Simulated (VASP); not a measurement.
NaPS:

```
Na P S
1.0
     4.74711    0.00000    0.00000
     0.00000    4.74711    0.00000
     0.00000    0.00000    6.71343
Na P S
2 2 2
Direct
  0.00000 0.50000 0.00000
  0.50000 0.00000 0.50000
  0.00000 0.00000 0.75000
  0.00000 0.00000 0.25000
  0.50000 0.50000 0.25000
  0.50000 0.50000 0.75000
```

- Program: VASP 6.6.1
- Task: relaxation of cell and atoms
- Functional: PBE
- Potentials or basis: VASP PAW PBE potentials, release 64 (Na_pv, P, S)
- Cutoff: 600 eV
- k mesh: 4 × 4 × 4
- Occupations: gaussian, width 0.1 eV
- Spin: no spin polarisation

At the start: pressure -5.6 GPa; volume 25.21 Å³/atom.

**Question.** How do energy, volume and symmetry change on relaxing?

**Answer.** Over 20 steps the energy falls by 706.0 meV/atom and the volume is 20.03 Å³/atom (-20.6 %); space group P4_2/mmc (No. 131, to 0.05 Å).

The path:
```
step  energy change (eV)  largest force (eV/Å)  pressure (GPa)  volume (Å³)
   1              0.0000                0.0000           -5.58       151.29
   2             -0.6606                0.0000           -3.13       132.81
   3             -0.9241                0.0000            0.76       119.39
   4             -0.9380                0.0000            2.42       115.52
   5             -1.5652                0.0000            4.73       109.91
   6             -2.2979                0.0000           24.08        89.66
   7             -2.5803                0.0000           16.17        95.53
   8             -2.5135                0.0000           20.08        92.45
   9             -2.6571                0.0000           20.00        92.66
  10             -2.8797                0.0000           19.47        93.02
  11             -2.2646                0.0000           22.95        92.64
  12             -2.8767                0.0000           19.76        93.06
  13             -3.1273                0.0000           17.11        95.24
  14             -3.7044                0.0000           10.69       101.98
  15             -4.2153                0.0000            1.46       116.39
  16             -4.2292                0.0000            0.22       119.16
  17             -4.2295                0.0000           -0.01       119.72
  18             -4.2313                0.0000            0.00       119.77
  19             -4.2351                0.0000            0.02       119.91
  20             -4.2360                0.0000            0.08       120.17
```

Final structure:
```yaml
crystal:
  lattice:
    - [3.57107, 0.00000, 0.00000]
    - [0.00000, 3.57107, 0.00000]
    - [0.00000, 0.00000, 9.42343]
  atoms:
    - { symbol: Na, position: [0.00000, 0.50000, 0.00000] }
    - { symbol: Na, position: [0.50000, 0.00000, 0.50000] }
    - { symbol: P, position: [0.00000, 0.00000, 0.75000] }
    - { symbol: P, position: [0.00000, 0.00000, 0.25000] }
    - { symbol: S, position: [0.50000, 0.50000, 0.25000] }
    - { symbol: S, position: [0.50000, 0.50000, 0.75000] }
```

Caveat: the volume moved by over 15 % at a fixed basis, so the end points are rough.

Time and hardware: the PBE cell relaxation behind this (6 atoms in its input) took 7.2 min of wall time on one MPI rank of AMD EPYC 9R45 (Zen 5). Launch command: `mpirun -np 1 vasp_std > vasp.out`. The host was shared with other jobs, which can slow a run.

A second look at the settings:

There is a warning in the output of the VASP run above:

```
Your highest band is occupied at some k-points! Unless you are
performing a calculation for an insulator or semiconductor, without
unoccupied bands, you have included TOO FEW BANDS!! Please increase
the parameter NBANDS in file INCAR to ensure that the highest band
is unoccupied at all k-points. It is always recommended to include
a few unoccupied bands to accelerate the convergence of
molecular-dynamics runs (even for insulators or semiconductors),
since the presence of unoccupied bands improves wavefunction
prediction and helps to suppress 'band-crossings'.
```

With 22 bands the highest one wasn't always empty. A run without an empty band can't tell whether further states should be occupied, and if they should, its results are off.

So the calculation was run again with this line in the INCAR, and nothing else changed:

```
NBANDS = 31
```

The warning no longer appears.

|  | first run | second run |
| --- | --- | --- |
| relaxed volume per atom (Å³) | 20.03 | 20.03 |
| relaxed length of the first cell vector (Å) | 3.571 | 3.571 |
| relaxed length of the third cell vector (Å) | 9.423 | 9.423 |

Here the values hardly move, which could only be known by checking.

Both runs used VASP 6.6.1, the later one in a build with local bug fixes. The second took 16 min on one core of an Intel Xeon 6975P-C, on a shared host.
